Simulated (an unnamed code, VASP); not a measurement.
# BAs: VASP beside the unnamed code, part 2 of 2

Wanted: the spread between two codes on one cell, functional and k mesh. The cell is taken from a series of runs on this material, whose earlier steps may have relaxed, scaled, displaced or heated it; both programs get it as it stands.

VASP 6.6.1 and the unnamed code.

So far: Starting point; the unnamed code: zone-centre phonons, PBE, pair 1; VASP: zone-centre phonons, PBE, pair 1.

### 3. VASP: zone-centre phonons, PBE, pair 1 (continued)

Level of this step: PBE; plane waves and PAW (B, As) (VASP).

Numbers of over 12 decimals in the logs are rounded to 6 here.

From OUTCAR (step 3):

```text
ion  position               nearest neighbor table
   1  0.334  0.667  0.420-   2 1.96   2 1.96   2 1.97
   2  0.666  0.333  0.420-   1 1.96   1 1.96   1 1.97

  LATTYP: Found a base centered orthorhombic cell.
 ALAT       =     3.3844683208
 B/A-ratio  =     1.7493713156
 C/A-ratio  =     7.0321237323

 Subroutine GETGRP returns: Found  4 space group operations
 (whereof  2 operations were pure point group operations)

The static configuration has the point symmetry C_1h.
 The point group associated with its full space group is C_2v.

 Found     25 irreducible k-points:

   k-points           NKPTS =     25   k-points in BZ     NKDIM =     25   number of bands    NBANDS=     10

   dimension x,y,z NGX =    28 NGY =   28 NGZ =  180
   dimension x,y,z NGXF=    56 NGYF=   56 NGZF=  360

   ENCUT  =  500.0 eV  36.75 Ry    6.06 a.u.   6.17  6.22 43.39*2*pi/ulx,y,z

   NELECT =       8.0000    total number of electrons

 k-points in reciprocal lattice and weights: Automatic mesh
   0.00000000  0.00000000  0.00000000       0.012
   0.11111111  0.00000000  0.00000000       0.049
   0.22222222  0.00000000  0.00000000       0.049
   0.33333333  0.00000000  0.00000000       0.049
   0.44444444  0.00000000  0.00000000       0.049
   0.00000000  0.11111111  0.00000000       0.025
   0.11111111  0.11111111  0.00000000       0.049
   0.22222222  0.11111111  0.00000000       0.049
   0.33333333  0.11111111  0.00000000       0.049
[...]
0.00000000  0.44444444  0.00000000       0.025
   0.11111111  0.44444444  0.00000000       0.025

 dipolmoment           0.000000      0.000000      0.000000 electrons x Angstroem

 average (electrostatic) potential at core
       1 -36.8703       2 -58.2777

  Total       -0.0245992     -0.5860530     -0.0048698      0.0000000      0.0000000      0.0000000
  in kB       -0.1652807     -3.9376545     -0.0327197      0.0000000      0.0000000      0.0000000
  external PRESSURE =      -1.3785516 kB  Pullay stress =       0.0000000 kB

  energy-cutoff  :      500.00
  volume of cell :      238.46
      direct lattice vectors                 reciprocal lattice vectors
     3.384468321  0.000000000  0.000000000     0.295467384  0.168899182  0.000000000
    -1.692234160  2.960345900  0.000000000     0.000000000  0.337798363  0.000000000
     0.000000000  0.000000000 23.800000000     0.000000000  0.000000000  0.042016807

 POSITION                                       TOTAL-FORCE (eV/Angst)
 -----------------------------------------------------------------------------------
      0.00000      1.97589     10.00000        -0.000000      0.002317      0.000000
      1.69223      0.98445     10.00000         0.000000     -0.002317      0.000000
 -----------------------------------------------------------------------------------
    total drift:                               -0.000000     -0.000023     -0.000003

 Eigenvectors and eigenvalues of the dynamical matrix
 ----------------------------------------------------

   1 f  =   24.005755 THz   150.832605 2PiTHz  800.745784 cm-1    99.279779 meV
             X         Y         Z           dx          dy          dz
      0.000000  1.975895 10.000000    -0.934824    0.000000    0.000000
      1.692234  0.984451 10.000000     0.355111   -0.000000    0.000000

   2 f  =   23.824843 THz   149.695902 2PiTHz  794.711214 cm-1    98.531588 meV
             X         Y         Z           dx          dy          dz
      0.000000  1.975895 10.000000     0.000000    0.934795    0.000000
      1.692234  0.984451 10.000000    -0.000000   -0.355187    0.000000

   3 f  =    4.974502 THz    31.255717 2PiTHz  165.931522 cm-1    20.572877 meV
             X         Y         Z           dx          dy          dz
      0.000000  1.975895 10.000000     0.000000    0.000000    0.280916
      1.692234  0.984451 10.000000     0.000000    0.000000   -0.959732

   4 f/i=    0.000114 THz     0.000719 2PiTHz    0.003816 cm-1     0.000473 meV
             X         Y         Z           dx          dy          dz
      0.000000  1.975895 10.000000     0.355111    0.000000    0.000000
      1.692234  0.984451 10.000000     0.934824    0.000000    0.000000

   5 f/i=    0.002048 THz     0.012867 2PiTHz    0.068309 cm-1     0.008469 meV
             X         Y         Z           dx          dy          dz
      0.000000  1.975895 10.000000    -0.000000    0.355187    0.000000
      1.692234  0.984451 10.000000    -0.000000    0.934795    0.000000

   6 f/i=    6.573917 THz    41.305138 2PiTHz  219.282262 cm-1    27.187523 meV
             X         Y         Z           dx          dy          dz
      0.000000  1.975895 10.000000     0.000000    0.000000    0.959732
      1.692234  0.984451 10.000000     0.000000    0.000000    0.280916

 ELASTIC MODULI CONTR FROM IONIC RELAXATION (kBar)
 Direction    XX          YY          ZZ          XY          YZ          ZX
 --------------------------------------------------------------------------------
 XX         -34.5412     31.2854     -0.0089     -0.0000      0.0000      0.0000
 YY          31.2854    -28.3366      0.0080      0.0000      0.0000      0.0000
 ZZ          -0.0089      0.0080     -0.0000      0.0000      0.0000      0.0000
 XY          -0.0000      0.0000      0.0000    -34.2995      0.0000      0.0000
 YZ           0.0000      0.0000      0.0000      0.0000     -0.0001      0.0000
 ZX           0.0000      0.0000      0.0000      0.0000      0.0000      0.0000
 --------------------------------------------------------------------------------

 vacuum level on the upper side and lower side of the slab         1.227         1.227
```

The gap is read on the k-mesh alone, so it is an upper bound where the band edges lie off the mesh. Energies printed during the response cycles are not total energies of the cell.

### 4. Differences

Known differences besides the potentials themselves: fixed occupations in the unnamed code, narrow Gaussian smearing in VASP; the unnamed code cuts the interaction across the vacuum, VASP repeats the sheet with a dipole correction (LDIPOL); the data sets hold 18 valence electrons in the unnamed code (on its PAW soft_1 files) and 8 in VASP; the cutoff is 420 eV in the unnamed code and 500 eV in VASP. Total energies have different zeros and are not compared.

Both answers:

| quantity | unnamed code | VASP | difference |
| --- | --- | --- | --- |
| frequency 1 of the sorted lists (cm⁻¹) | 0.0 | -219.3 | +219.3 |

That frequency is where the two lists differ most. Here are all the zone-centre modes by rising frequency (cm⁻¹; imaginary ones negative). Three are rigid translations and should lie at zero:

| program | modes |
| --- | --- |
| unnamed code | 0.0, 0.0, 0.0, 189.0, 787.0, 793.0 |
| VASP | -219.3, -0.1, 0.0, 165.9, 794.7, 800.7 |

Not compared: the zone-centre modes one by one (VASP has an acoustic mode far from zero). Where the cell holds vacuum, a pressure given here is an average over it and none of the material.

### 5. What the set-up changes

Further runs change the set-up of one program: the unnamed code's method, potentials or start, or VASP's data sets, cutoff or form of LDA. The table gives that difference for each run.

| run | frequency 1 of the sorted lists (cm⁻¹) |
| --- | --- |
| as above | 219 |
| VASP with the data sets B and As_d and a cutoff of 600 eV | 302 |

### 6. VASP: zone-centre phonons, PBE, pair 2

Second derivatives magnify differences that forces hide, and they need a tight electronic threshold.

Contents of INCAR:

```
SYSTEM = BAs
PREC = Accurate
ENCUT = 500
EDIFF = 1E-08
NELM = 120
ISMEAR = 0
SIGMA = 0.01
LREAL = .FALSE.
ALGO = Normal
GGA = PE
NBANDS = 10
LORBIT = 11
LWAVE = .FALSE.
LCHARG = .FALSE.
ISIF = 2
LDIPOL = .TRUE.
IDIPOL = 3
DIPOL = 0.5 0.5 0.42
LVHAR = .TRUE.
IBRION = 8
LASPH = .TRUE.
GGA_COMPAT = .FALSE.
EFERMI = MIDGAP
NELMDL = -8
KPAR = 2
```

Contents of POSCAR:

```
BAs
1.0
    3.4183130040      0.0000000000      0.0000000000
   -1.7091565020      2.9603458995      0.0000000000
    0.0000000000      0.0000000000     23.8000000000
B As
1 1
Direct
    0.3333333333      0.6666666667      0.4201680672
    0.6666666666      0.3333333334      0.4201680672
```

Contents of KPOINTS:

```
Automatic mesh
0
Gamma
9 9 1
0 0 0
```

PAW data sets: B and As (PBE family, release 64).

Command:

```
$ mpirun -np 2 vasp_std
```

The program printed:

```text
[... set-up lines as in an earlier step ...]
 entering main loop
       N       E                     dE             d eps       ncg     rms          rms(c)
DAV:   1     0.492265822532E+02    0.49227E+02   -0.22960E+03   240   0.490E+02
DAV:   2    -0.646688523280E+01   -0.55693E+02   -0.47413E+02   352   0.859E+01
DAV:   3    -0.111730333021E+02   -0.47061E+01   -0.47015E+01   310   0.371E+01
DAV:   4    -0.112426998489E+02   -0.69667E-01   -0.69615E-01   396   0.516E+00
[...]
DAV:  24    -0.106359249910E+02   -0.15730E-06   -0.14516E-09   302   0.140E-04    0.435E-05
DAV:  25    -0.106359250276E+02   -0.36587E-07   -0.12102E-10   290   0.471E-05    0.279E-05
DAV:  26    -0.106359250302E+02   -0.26124E-08    0.55998E-11   278   0.221E-05
   1 F= -.10635925E+02 E0= -.10635925E+02  d E =0.000000E+00
 Linear response reoptimize wavefunctions to high precision
DAV:   1    -0.106359250289E+02    0.12633E-08    0.92013E-11   292   0.874E-06
DAV:   2    -0.106359250290E+02   -0.75943E-10    0.10138E-10   358   0.120E-06
 Linear response DOF=           4
 Linear response progress:
[...]
RMM:  10    -0.397229760413E-01   -0.71124E-07   -0.49485E-09  1630   0.201E-05    0.242E-06
RMM:  11    -0.397229879113E-01   -0.11870E-07    0.54812E-09  1705   0.779E-06    0.539E-07
RMM:  12    -0.397229923469E-01   -0.44356E-08    0.28328E-09  1588   0.539E-06    0.194E-07
 first order change of Fermi-energy  -0.97449E-04
 force on displaced ion       2 direction 1 : -21.258   0.027   0.000
 Linear response progress:
  Degree of freedom:   4/  4
       N       E                     dE             d eps       ncg     rms          rms(c)
RMM:   1    -0.643024943475E-01   -0.64302E-01    0.16970E-02   546   0.848E-01
RMM:   2    -0.645088342208E-01   -0.20634E-03   -0.58035E-04   452   0.138E-01    0.679E-02
RMM:   3    -0.638574324500E-01    0.65140E-03   -0.62199E-04   427   0.947E-02    0.353E-02
RMM:   4    -0.638361550212E-01    0.21277E-04   -0.23656E-04   462   0.574E-02    0.172E-02
[...]
RMM:  18    -0.643300761148E-01   -0.10395E-06    0.10748E-11   450   0.853E-06    0.234E-07
RMM:  19    -0.643300861827E-01   -0.10068E-07   -0.28963E-11   432   0.410E-06    0.129E-07
RMM:  20    -0.643300886896E-01   -0.25070E-08   -0.17703E-10   409   0.384E-06    0.642E-08
 first order change of Fermi-energy   0.56662E-01
 force on displaced ion       2 direction 3 :   0.000   0.000  -5.940
 Linear response finished
```

Parts of OUTCAR (step 6):

```text
  Total       -0.7861788     -0.7861788     -0.0048229      0.0000000      0.0000000      0.0000000
  in kB       -5.2299878     -5.2299878     -0.0320842      0.0000000      0.0000000      0.0000000
  external PRESSURE =      -3.4973533 kB  Pullay stress =       0.0000000 kB

 POSITION                                       TOTAL-FORCE (eV/Angst)
 -----------------------------------------------------------------------------------
     -0.00000      1.97356     10.00000         0.000000      0.000000     -0.000000
      1.70916      0.98678     10.00000        -0.000000      0.000000      0.000000
 -----------------------------------------------------------------------------------
    total drift:                               -0.000000      0.000000     -0.000003

[... 2 further parts left out ...]
```

### 7. The unnamed code: zone-centre phonons, PBE, pair 2

The same cell, functional and mesh now go to the unnamed code, which takes its cutoff from its data sets.

The cell is taken from a series of runs on this material, whose earlier steps may have relaxed, scaled, displaced or heated it; both programs get it as it stands.

Contents of input.yaml:

```yaml
crystal:
  lattice:
    - [3.418313004, 0.0, 0.0]
    - [-1.709156502, 2.9603458995, 0.0]
    - [0.0, 0.0, 23.8]
  atoms:
    - { symbol: B, position: [0.3333333333, 0.6666666667, 0.4201680672] }
    - { symbol: As, position: [0.6666666667, 0.3333333333, 0.4201680672] }
  periodic: [true, true, false]
kpoints:
  mp_grid: { grid: [9, 9, 1] }
hamiltonian:
  xc: pbe
  pseudopotentials: { kind: paw, paw: { folder: soft_1 } }
scf:
  occupations: { method: fixed }
output:
  eigenvalues: true
phonons:
  method: dfpt
```

Command:

```
$ dft run input.yaml --threads 4 --pin off --max-ram 16384MiB --backend cpu --events-out ev --progress --plain --runs-dir out
```

The program printed:

```text
[...]
Crystal: 2 atoms, lattice volume = 240.841 Å³
Basis set: ecut = 420 eV, 4687 PW (Γ), exchange–correlation on 48×48×320 points (8 copies of the dense FFT grid, shifted against one another)
Bands: 13, of which v1, the nominal top of the filled ones, is band 9 counted from 1 (8 counted from 0)
Symmetry: 12 space group operations
[...]
k-point 24: bands = [... 5 lower, -16.8050, -11.7100, -9.5726, -6.6225, -2.2817, 0.1611, 1.1649, 1.7584]
  ° read free of the cell's end (the report's vacuum.weakly_bound_levels)
[...]
ASR residual: 1.192e-4 → 0.000e0 eV/Å²; symmetrization residual: 1.252e-6 eV/Å²
[...]
ASR residual per site (eV/Å²): 1.19e-4 1.19e-4
  Γ frequencies (cm⁻¹): 0.00 0.00 0.00 191.73 774.73 774.73
[...]
[key lines of the parts left out:]
SCF converged after 10 iterations
Free energy (F): -5011.338696 eV
Fermi energy:    -4.953198 eV
```

Elapsed: 8.7 s, on 4 threads of Arm Neoverse V2, shared host; peak memory 0.71 GiB.

### 8. Side by side

What differs besides the data sets and the points named for the pairs above, as far as they apply: the data sets hold 18 valence electrons in the unnamed code (on its PAW soft_1 files) and 8 in VASP. Total energies have different zeros and are not compared.

Both answers:

| quantity | unnamed code | VASP | difference |
| --- | --- | --- | --- |
| frequency 1 of the sorted lists (cm⁻¹) | 0.0 | -216.2 | +216.2 |

That frequency is where the two lists differ most. Here are all the zone-centre modes by rising frequency (cm⁻¹; imaginary ones negative). Three are rigid translations and should lie at zero:

| program | modes |
| --- | --- |
| unnamed code | 0.0, 0.0, 0.0, 191.7, 774.7, 774.7 |
| VASP | -216.2, -0.1, -0.1, 166.8, 782.4, 782.4 |

Not compared: the zone-centre modes one by one (VASP has an acoustic mode far from zero). Where the cell holds vacuum, a pressure given here is an average over it and none of the material.

### 9. Summary of results

```yaml
difference_in_frequency_1_of_the_sorted_lists_zone_centre_phonons_pbe_pair_1: 219 cm⁻¹
difference_in_frequency_1_of_the_sorted_lists_zone_centre_phonons_pbe_pair_2: 216 cm⁻¹
```

What this shows: The difference in frequency 1 of the sorted lists is 219 cm⁻¹ (zone-centre phonons, PBE, pair 1). The data sets hold unlike numbers of valence electrons (18 in the unnamed code and 8 in VASP), so part of the differences may come from the potentials. Zone-centre phonons, PBE, pair 1, VASP with the data sets B and As_d and a cutoff of 600 eV: the difference in frequency 1 of the sorted lists goes from 219 to 302 cm⁻¹. What causes the difference of the zone-centre phonons, PBE, pair 2 pair stays open here. Such differences can come from data sets, numerical settings and the points named under the comparisons, not from the functional's error against experiment.

### Correction: the dipole correction in a response run

The input of VASP's phonon run in step 6 combines linear response (IBRION = 8) with the dipole correction (LDIPOL). VASP doesn't warn of that, but in this version the combination can spoil the modes that move atoms along the normal. The modes show it: a free slab can be moved in any direction at no cost, so three of them must be zero, yet only two lie within 10 cm⁻¹ of zero.

The rerun leaves the dipole correction out. Changes to INCAR:

```diff
-LDIPOL = .TRUE.
-IDIPOL = 3
-DIPOL = 0.5 0.5 0.42
-LVHAR = .TRUE.
```

The runs of the test:

| run | LDIPOL |
| --- | --- |
| first run | on |
| rerun | off |
| finite displacements | on |

The modes in cm⁻¹, with imaginary ones negative and each column sorted, so that a row need not be the same vibration throughout:

| no. | first run | rerun | finite displacements | unnamed code, unchanged |
| --- | --- | --- | --- | --- |
| 1 | -216.2 | -0.1 | 0.0 | 0.0 |
| 2 | -0.1 | -0.1 | 0.0 | 0.0 |
| 3 | -0.1 | 0.0 | 0.0 | 0.0 |
| 4 | 166.8 | 187.4 | 187.6 | 191.7 |
| 5 | 782.4 | 782.4 | 782.4 | 774.7 |
| 6 | 782.4 | 782.4 | 782.4 | 774.7 |

Finite displacements (IBRION = 6) are an independent check, and do work with the dipole correction. Row by row, the rerun and that check differ by at most 0.2 cm⁻¹. The first run was on 2 MPI ranks of Intel Xeon Platinum 8488C (Sapphire Rapids), shared host. The new runs used another build of VASP 6.6.1, on 2 MPI ranks of AMD EPYC (Zen 4) in a virtual machine, shared host.

The same test was made on these other runs of the study (modes are numbered from the lowest):

| run | quantity | first | rerun |
| --- | --- | --- | --- |
| PBE phonon run, B + As, first cell vector 3.384 Å | mode 1 (cm⁻¹) | -219.3 | -0.1 |
|  | mode 4 (cm⁻¹) | 165.9 | 184.3 |
| PBE phonon run, B + As_d, first cell vector 3.384 Å | mode 1 (cm⁻¹) | -301.9 | -0.7 |
|  | mode 4 (cm⁻¹) | 323.2 | 192.7 |

The run with the data sets B and As_d had the dipole correction on too, so the difference in frequency given for it above doesn't measure what the data sets change. Row by row, its rerun and the unnamed code differ by at most 3.8 cm⁻¹.

Row by row, the first run and the rerun differ most at no. 1 (-216.2 against -0.1 cm⁻¹) and no. 4 (166.8 against 187.4 cm⁻¹). Row by row, the rerun and the unnamed code differ by at most 7.7 cm⁻¹. These values supersede the first ones. Other numbers and conclusions that rest on the first run may be off too.

[Lines on the potential files, build, host, timing and source positions are cut from VASP's logs without a mark.]

[Logs are printed without paths, hosts, clocks, repeated set-up lines and the standing remarks that a program may print on its own settings, such as how far it seeks lower states.]

[Hosts, paths, dates, database ids (printed as entryN), source tags and the programs' standing remarks are cut or masked in the printed files.]

[VASP runs that did not converge can be left out without a line of their own.]
